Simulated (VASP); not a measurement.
# BaTiO3: excitons from the Bethe-Salpeter equation, part 3 of 4

What does the electron-hole attraction do to the spectrum of BaTiO3? The cell has space group P4mm. The start is a cell from a database of measured crystal structures.

VASP 6.6.1, plane waves and PAW; the level of theory is named at each step.

Still holding for the runs below: This run has no spin polarisation, although Ti can carry a moment.

So far. Step 3 (Empty bands): WAVECAR now holds 152 bands for 40 electrons. Its independent-particle dielectric tensor has xx, yy, zz = 5.9, 5.9, 5.8 on this mesh, which isn't tested for convergence in mesh or bands and lacks local fields. Step 4 (G0W0): GW takes the gap from 2.180 to 3.497 eV. Spin-orbit coupling is left out. The value holds for 152 bands, ENCUTGW = 100 eV and this mesh, and isn't shown to be converged in them.

The database entry behind the starting cell differs from later determinations by our own check (c/a about 0.6 % short), so it need not match the best structure at ambient conditions.

## 5. BSE, Tamm-Dancoff

This step: BSE on G0W0 on r2SCAN, no spin polarisation; plane waves and PAW (Ba_sv_GW, Ti_sv_GW, O_GW) (VASP 6.6.1).

The Bethe-Salpeter equation adds the screened attraction of electron and hole to the quasiparticle pairs; ANTIRES = 0 leaves out the coupling to antiresonant pairs.

Input file INCAR:

```
SYSTEM = BaTiO3
PREC = Accurate
ENCUT = 440
ISMEAR = 0
SIGMA = 0.01
LREAL = .FALSE.
METAGGA = R2SCAN
LASPH = .TRUE.
NBANDS = 152
ALGO = BSE
NBANDSO = 4
NBANDSV = 4
OMEGAMAX = 25
NEDOS = 1000
CSHIFT = 0.1
PRECFOCK = Fast
LWAVE = .FALSE.
LCHARG = .FALSE.
ENCUTGW = 100
ANTIRES = 0
```

Input file POSCAR:

```
BaTiO3
1.0
    3.9998000000      0.0000000000      0.0000000000
    0.0000000000      3.9998000000      0.0000000000
    0.0000000000      0.0000000000      4.0180000000
Ba Ti O
1 1 3
Direct
    0.0000000000      0.0000000000      0.0000000000
    0.5000000000      0.5000000000      0.4900000000
    0.5000000000      0.5000000000      0.0190000000
    0.5000000000      0.0000000000      0.5170000000
    0.0000000000      0.5000000000      0.5170000000
```

Input file KPOINTS:

```
Automatic mesh
0
Gamma
6 6 6
0 0 0
```

The projector-augmented-wave data sets are Ba_sv_GW, Ti_sv_GW and O_GW (PBE family, release 64).

Command:

```sh
$ mpirun -np 8 vasp_std
```

What it wrote:

```text
[banner, memory and clock lines left out]
running    8 mpi-ranks, on    1 nodes
 distrk:  each k-point on    8 cores,    1 groups
 distr:  one band on    1 cores,    8 groups

 POSCAR found type information on POSCAR BaTiO
 POSCAR found :  3 types and       5 ions
|                                                                             |
|           W    W    AA    RRRRR   N    N  II  N    N   GGGG   !!!           |
|           W    W   A  A   R    R  NN   N  II  NN   N  G    G  !!!           |
|           W    W  A    A  R    R  N N  N  II  N N  N  G       !!!           |
|           W WW W  AAAAAA  RRRRR   N  N N  II  N  N N  G  GGG   !            |
|           WW  WW  A    A  R   R   N   NN  II  N   NN  G    G                |
|           W    W  A    A  R    R  N    N  II  N    N   GGGG   !!!           |
|                                                                             |
|     For optimal performance we recommend to set                             |
|       NCORE = 2 up to number-of-cores-per-socket                            |
|     NCORE specifies how many cores store one orbital (NPAR=cpu/NCORE).      |
|     This setting can greatly improve the performance of VASP for DFT.       |
|     The default, NCORE=1 might be grossly inefficient on modern             |
|     multi-core architectures or massively parallel machines. Do your [...]  |
|     Unfortunately you need to use the default for GW and RPA                |
|     calculations (for HF NCORE is supported but not extensively tested      |
|     yet).                                                                   |
|                                                                             |

|                                                                             |
|               ----> ADVICE to this user running VASP <----                  |
|                                                                             |
|     You enforced a specific xc type in the INCAR file but a different       |
|     [... a line on the potential file left out ...]
|     I HOPE YOU KNOW WHAT YOU ARE DOING!                                     |
|                                                                             |

|                                                                             |
|           W    W    AA    RRRRR   N    N  II  N    N   GGGG   !!!           |
|           W    W   A  A   R    R  NN   N  II  NN   N  G    G  !!!           |
|           W    W  A    A  R    R  N N  N  II  N N  N  G       !!!           |
|           W WW W  AAAAAA  RRRRR   N  N N  II  N  N N  G  GGG   !            |
|           WW  WW  A    A  R   R   N   NN  II  N   NN  G    G                |
|           W    W  A    A  R    R  N    N  II  N    N   GGGG   !!!           |
|                                                                             |
|     The default for ENCUTGWSOFT is different in this version of VASP.       |
|     please manually set ENCUTGWSOFT =100 in the INCAR file.                 |
|                                                                             |

 LDA part: xc-table for (None), standard interpolation
 found WAVECAR, reading the header
 POSCAR, INCAR and KPOINTS ok, starting setup
 FFT: planning ... GRIDC
 FFT: planning ... GRID_SOFT
 FFT: planning ... GRID
 reading WAVECAR
 the WAVECAR file was read successfully
 initial charge from wavefunction
 available memory per node:     79.76 GB, setting MAXMEM to     81669

 The Fermi energy was updated, please check that it is located mid-gap
 values below the HOMO (VB) or above the LUMO (CB) will cause erroneous energies
 E-fermi :   6.8993

 the WAVEDER file was read successfully
 responsefunction array rank=     152

 min. memory requirement per mpi rank    427.9 MB, per node   3423.2 MB

 Doing            0  frequencies on each core in blocks of            0
 Found all WFULLXXXX.tmp files
 reading now WFULL0001.tmp
 reading now WFULL0002.tmp
 reading now WFULL0003.tmp
 reading now WFULL0004.tmp
 reading now WFULL0005.tmp
 reading now WFULL0006.tmp
 reading now WFULL0007.tmp
 reading now WFULL0008.tmp
 reading now WFULL0009.tmp
 reading now WFULL0010.tmp
 reading now WFULL0011.tmp
 reading now WFULL0012.tmp
 reading now WFULL0013.tmp
 reading now WFULL0014.tmp
 reading now WFULL0015.tmp
 reading now WFULL0016.tmp
 reading now WFULL0017.tmp
 reading now WFULL0018.tmp
 reading now WFULL0019.tmp
 reading now WFULL0020.tmp
 reading now WFULL0021.tmp
 reading now WFULL0022.tmp
 reading now WFULL0023.tmp
 reading now WFULL0024.tmp
 reading now WFULL0025.tmp
 reading now WFULL0026.tmp
 reading now WFULL0027.tmp
 reading now WFULL0028.tmp
 reading now WFULL0029.tmp
 reading now WFULL0030.tmp
 reading now WFULL0031.tmp
 reading now WFULL0032.tmp
 reading now WFULL0033.tmp
 reading now WFULL0034.tmp
 reading now WFULL0035.tmp
 reading now WFULL0036.tmp
 reading now WFULL0037.tmp
 reading now WFULL0038.tmp
 reading now WFULL0039.tmp
 reading now WFULL0040.tmp
 parallelization over k-points
 Using distributed matrix
 Using distributed eigensolver
 allocating two-electron 4 orbital integral table    4    4    4    4
 BSE setting up matrix
 available memory per node:     79.44 GB, setting MAXMEM to     81346
 Calculate matrix elements of the BSE Hamiltonian:
 Workload is divided into blocks of two-electron 4 orbital integrals computed in
  parallel.
 Each block/integral has dimensions  of (   4,   4,   4,   4) orbitals
 Total number of blocks/integrals:                23436
 Number of spins:                                     1
 Number of kpoints:                                 216
 Spin channel:                                        1
  Number of blocks of unoccupied bands:               1
  Number of blocks of occupied bands:                 1
 Number of rows/columns of blocks:                  216

                                                        Time (sec)
               Integrals                 Ranks       Real         CPU
  [         1 -       1728/     23436]     8         1.52        0.00
  [      1729 -       3456/     23436]     8         2.94        0.00
  [      3457 -       5184/     23436]     8         4.27        0.00
  [      5185 -       6912/     23436]     8         5.61        0.00
  [      6913 -       8640/     23436]     8         6.98        0.00
  [      8641 -      10368/     23436]     8         8.27        0.00
  [     10369 -      12096/     23436]     8         9.58        0.00
  [     12097 -      13824/     23436]     8        11.00        0.00
  [     13825 -      15552/     23436]     8        12.50        0.00
  [     15553 -      17280/     23436]     8        13.83        0.00
  [     17281 -      19008/     23436]     8        15.12        0.00
  [     19009 -      20736/     23436]     8        16.42        0.00
  [     20737 -      22464/     23436]     8        17.70        0.00
  [     22465 -      23328/     23436]     8        18.33        0.00
  [     23329 -      23436/     23436]     8        18.49        0.00

 BSE redistributing all elements
 BSE diagonalizing matrix PDSYEVX_ZHEEVX_DESC
 BSE calculating oscillator strength
```

Elapsed: 26 s, on 8 MPI ranks of Intel Xeon 6975P-C (Granite Rapids), shared host; peak memory 4.4 GiB.

From OUTCAR (step 5):

```text
   NELECT =      40.0000    total number of electrons

 E-fermi :   6.8993

[... 8 parts as in an earlier step ...]

[... 2 further parts left out ...]
```

Numbers from this step:

```
lowest excitation                     : 3.375 eV
direct gap less the lowest excitation : 0.3706 eV
```

The imaginary dielectric function has structure finer than the step of the table below, so its rows give means over 0.5 eV, whole bins alone (the curve runs from 0 to 25 eV). Peaks (eV: height): xx 4.05: 5.07, 4.88: 7.03, 5.93: 3.31, 7.06: 2.33, 7.88: 2.11; zz 4.25: 3.70, 5.06: 7.44, 6.13: 3.71, 6.51: 4.43, 7.01: 2.50, 7.56: 2.14.

From 4 filled and 4 empty bands alone, without any pair above OMEGAMAX = 25 eV, so strength is missing wherever others contribute; lines are broadened by CSHIFT, which also makes the tail under the first line. The imaginary dielectric function by photon energy; means over each step:

```csv
photon energy (eV),xx,zz
0.5,0.00998,0.00659
1.0,0.0218,0.0141
1.5,0.0382,0.0240
2.0,0.0660,0.0390
2.5,0.128,0.0665
3.0,0.452,0.141
3.5,2.70,0.837
4.0,4.12,2.44
4.5,5.28,3.17
5.0,5.97,5.36
5.5,2.99,3.85
6.0,2.76,2.69
6.5,2.24,3.25
7.0,1.78,1.91
7.5,1.02,1.70
8.0,1.38,1.57
8.5,0.575,0.783
9.0,0.206,0.542
9.5,0.340,0.511
10.0,0.0835,0.197
10.5,0.0436,0.0453
11.0,0.0420,0.0351
11.5,0.0173,0.0197
12.0,0.0129,0.0147
12.5,0.0104,0.0117
13.0,0.00864,0.00960
13.5,0.00732,0.00803
14.0,0.00627,0.00682
14.5,0.00543,0.00584
15.0,0.00474,0.00509
15.5,0.00418,0.00444
16.0,0.00369,0.00393
16.5,0.00330,0.00350
17.0,0.00297,0.00311
17.5,0.00267,0.00279
18.0,0.00242,0.00252
18.5,0.00220,0.00229
19.0,0.00200,0.00208
19.5,0.00184,0.00189
20.0,0.00167,0.00174
20.5,0.00154,0.00158
21.0,0.00143,0.00145
21.5,0.00131,0.00135
22.0,0.00121,0.00125
22.5,0.00113,0.00115
23.0,0.00105,0.00108
23.5,9.9e-4,1.0e-3
24.0,9.0e-4,9.1e-4
24.5,8.5e-4,8.8e-4
```

Some of the lowest 40 states alone, with states under 2.5 meV apart joined, scaled to the strongest line shown. Exciton lines, with heights relative to the strongest:

```csv
position (eV),lines merged,oscillator strength
3.375,2,89
3.401,1,0.0
3.579,2,38
3.594,2,80
3.603,2,0.4
3.606,1,0.0
3.619,2,0.0
3.622,1,24
3.781,2,26
3.793,1,0.0
3.796,1,0.0
3.860,1,0.0
3.866,2,100
3.880,1,39
3.902,2,1.0
3.925,1,0.0
3.933,2,0.0
4.052,2,37
4.063,1,0.0
4.073,2,78
4.086,3,34
4.096,2,0.0
```

The lowest excitation lies at 3.375 eV, -371 meV against the direct gap of these orbitals. No second mesh in this session tests these energies, peaks and heights.

## 6. Without the electron-hole attraction

This step: BSE on G0W0 on r2SCAN, without the electron-hole attraction, no spin polarisation; plane waves and PAW (Ba_sv_GW, Ti_sv_GW, O_GW) (VASP 6.6.1).

LADDER = .FALSE. removes the attraction and keeps the local fields, which shows what the attraction does.

INCAR: that of step 5 with these lines changed.

```diff
@@ -20 +20,2 @@
 ANTIRES = 0
+LADDER = .FALSE.
```

POSCAR is that of step 5.

KPOINTS is that of step 5.

Command:

```sh
$ mpirun -np 8 vasp_std
```

What it wrote:

```text
[banner, memory and clock lines left out]
 LDA part: xc-table for (None), standard interpolation
 found WAVECAR, reading the header
 POSCAR, INCAR and KPOINTS ok, starting setup
 FFT: planning ... GRIDC
 FFT: planning ... GRID_SOFT
 FFT: planning ... GRID
 reading WAVECAR
 the WAVECAR file was read successfully
 initial charge from wavefunction
 available memory per node:     79.48 GB, setting MAXMEM to     81385

 Doing            0  frequencies on each core in blocks of            0
 parallelization over k-points
 Using distributed matrix
 Using distributed eigensolver
 allocating two-electron 4 orbital integral table    4    4    4    4
 BSE setting up matrix
 available memory per node:     79.21 GB, setting MAXMEM to     81112
 Calculate matrix elements of the BSE Hamiltonian:
 Workload is divided into blocks of two-electron 4 orbital integrals computed in
  parallel.
 Each block/integral has dimensions  of (   4,   4,   4,   4) orbitals
 Total number of blocks/integrals:                23436
 Number of spins:                                     1
 Number of kpoints:                                 216
 Spin channel:                                        1
  Number of blocks of unoccupied bands:               1
  Number of blocks of occupied bands:                 1
 Number of rows/columns of blocks:                  216

                                                        Time (sec)
               Integrals                 Ranks       Real         CPU
  [         1 -       1728/     23436]     8         0.84        0.00
  [      1729 -       3456/     23436]     8         1.56        0.00
  [      3457 -       5184/     23436]     8         2.25        0.00
  [      5185 -       6912/     23436]     8         3.13        0.00
  [      6913 -       8640/     23436]     8         4.31        0.00
  [      8641 -      10368/     23436]     8         5.19        0.00
  [     10369 -      12096/     23436]     8         6.08        0.00
  [     12097 -      13824/     23436]     8         7.24        0.00
  [     13825 -      15552/     23436]     8         8.01        0.00
  [     15553 -      17280/     23436]     8         8.76        0.00
  [     17281 -      19008/     23436]     8         9.52        0.00
  [     19009 -      20736/     23436]     8        10.34        0.00
  [     20737 -      22464/     23436]     8        11.12        0.00
  [     22465 -      23328/     23436]     8        11.48        0.00
  [     23329 -      23436/     23436]     8        11.59        0.00

[... 8 parts as in an earlier step ...]
```

Elapsed: 21 s, on 8 MPI ranks; peak memory 3.8 GiB; 2.5 min of CPU time.

OUTCAR, selected parts (step 6):

```text
   NELECT =      40.0000    total number of electrons

 E-fermi :   6.8993

[... 8 parts as in an earlier step ...]

[... 2 further parts left out ...]
```

Numbers from this step:

```
lowest excitation : 3.746 eV
```

The imaginary dielectric function has structure finer than the step of the table below, so its rows give means over 1 eV, whole bins alone (the curve runs from 0 to 25 eV). Peaks (eV: height): xx 5.6: 6.28, 6.3: 6.49, 7.6: 3.16, 8.3: 2.47, 9.9: 1.09; zz 5.6: 4.59, 6.3: 5.94, 7.0: 3.15, 7.4: 3.91, 8.5: 3.64, 9.8: 1.48.

From 4 filled and 4 empty bands alone, without any pair above OMEGAMAX = 25 eV, so strength is missing wherever others contribute; lines are broadened by CSHIFT, which also makes the tail under the first line. Table of imaginary dielectric function by photon energy; means over each step:

```csv
photon energy (eV),xx,zz
1,0.0112,0.00782
2,0.0288,0.0193
3,0.0850,0.0461
4,0.926,0.349
5,3.19,1.88
6,5.64,4.44
7,2.86,2.85
8,1.91,2.49
9,0.984,1.59
10,0.446,0.835
11,0.0589,0.0885
12,0.0218,0.0268
13,0.0130,0.0152
14,0.00899,0.0101
15,0.00660,0.00720
16,0.00503,0.00539
17,0.00395,0.00419
18,0.00318,0.00333
19,0.00260,0.00270
20,0.00215,0.00223
21,0.00182,0.00187
22,0.00154,0.00158
23,0.00133,0.00135
24,0.00115,0.00116
```

The lowest excitation lies at 3.746 eV, +371 meV against the Tamm-Dancoff singlet. No second mesh in this session tests these energies, peaks and heights.

## Correction: the frequency grid was too coarse

The run discussed here is shown in an earlier part, not in this one.

VASP gave no warning about it, but the frequency grid of the G0W0 run is coarse. With NOMEGA = 48 and the range left to VASP, the grid reaches 264 eV, and near 10 eV its points lie 0.82 eV apart. Unless CSHIFT is set, fewer frequencies also mean a wider broadening of the response, and a wide broadening shifts the quasiparticle levels.

The rerun takes more frequencies, sets the end of the grid's dense part (OMEGAMAX), and fixes CSHIFT so that grid and broadening can be tested one at a time. After a fresh ground state and empty bands, the GW step runs with these changes:

```diff
-NOMEGA = 48
+NOMEGA = 384
+KPAR = 2
+MAXMEM = 1400
+OMEGAMAX = 30
+CSHIFT = 0.2
```

MAXMEM only caps each rank's memory and KPAR shares the k points among the ranks. All runs of the test:

| run | NOMEGA | OMEGAMAX (eV) | CSHIFT (eV) | spacing near 10 eV (eV) | gap (eV) | wall time |
| --- | --- | --- | --- | --- | --- | --- |
| first run | 48 | default | default | 0.82 | 3.497 | 14 min |
| the same again | 48 | default | default | 0.82 | 3.497 | 14 min |
| test | 192 | 30 | 0.4 | 0.30 | 3.280 | 18 min |
| test | 192 | 30 | 0.2 | 0.30 | 3.255 | 17 min |
| rerun | 384 | 30 | 0.2 | 0.15 | 3.251 | 19 min |

Doubling the grid from 192 to 384 points moves the gap by 4 meV. Halving the broadening from 0.4 to 0.2 eV moves it by 25 meV. That leaves about 0.03 eV of doubt from the frequency integration. The first run was on 8 MPI ranks of Intel Xeon 6975P-C (Granite Rapids), shared host. The new runs used another build of VASP 6.6.1, on 16 MPI ranks of AMD EPYC (Zen 4) in a virtual machine, shared host.

The Bethe-Salpeter steps read the quasiparticle levels and the screening, so they were run again on the new ones:

| step | lowest excitation, first (eV) | rerun (eV) | below the direct gap, first (eV) | below it, rerun (eV) | wall time |
| --- | --- | --- | --- | --- | --- |
| BSE, Tamm-Dancoff | 3.375 | 3.153 | 0.371 | 0.357 | 26 s → 84 s |
| without the electron-hole attraction | 3.746 | 3.510 | 0.000 | -0.001 | 21 s → 57 s |
| independent quasiparticles | 3.746 | 3.510 | 0.000 | -0.001 | 6.8 s → 24 s |

The quasiparticle gap on this mesh is 3.25 eV, not 3.50 eV: the first grid put it 0.25 eV (8 %) too high. The GW correction to the starting gap is +1.07 eV in place of +1.32 eV. Any other number above that rests on the quasiparticle levels is still that of the coarse grid. Convergence in the bands, the response cutoff and the k mesh is a separate matter, which this test doesn't settle.

(Continued in part 4 of 4.)

[Lines on the potential files, build, host, timing and source positions are cut from VASP's logs without a mark.]

[Logs are printed without paths, hosts, clocks, repeated set-up lines and the standing remarks that a program may print on its own settings, such as how far it seeks lower states.]

[Hosts, paths, dates, database ids (printed as entryN), source tags and the programs' standing remarks are cut or masked in the printed files.]

[Pressures printed for these runs are not shown converged in the cutoff: they can be off by several GPa and have the wrong sign.]
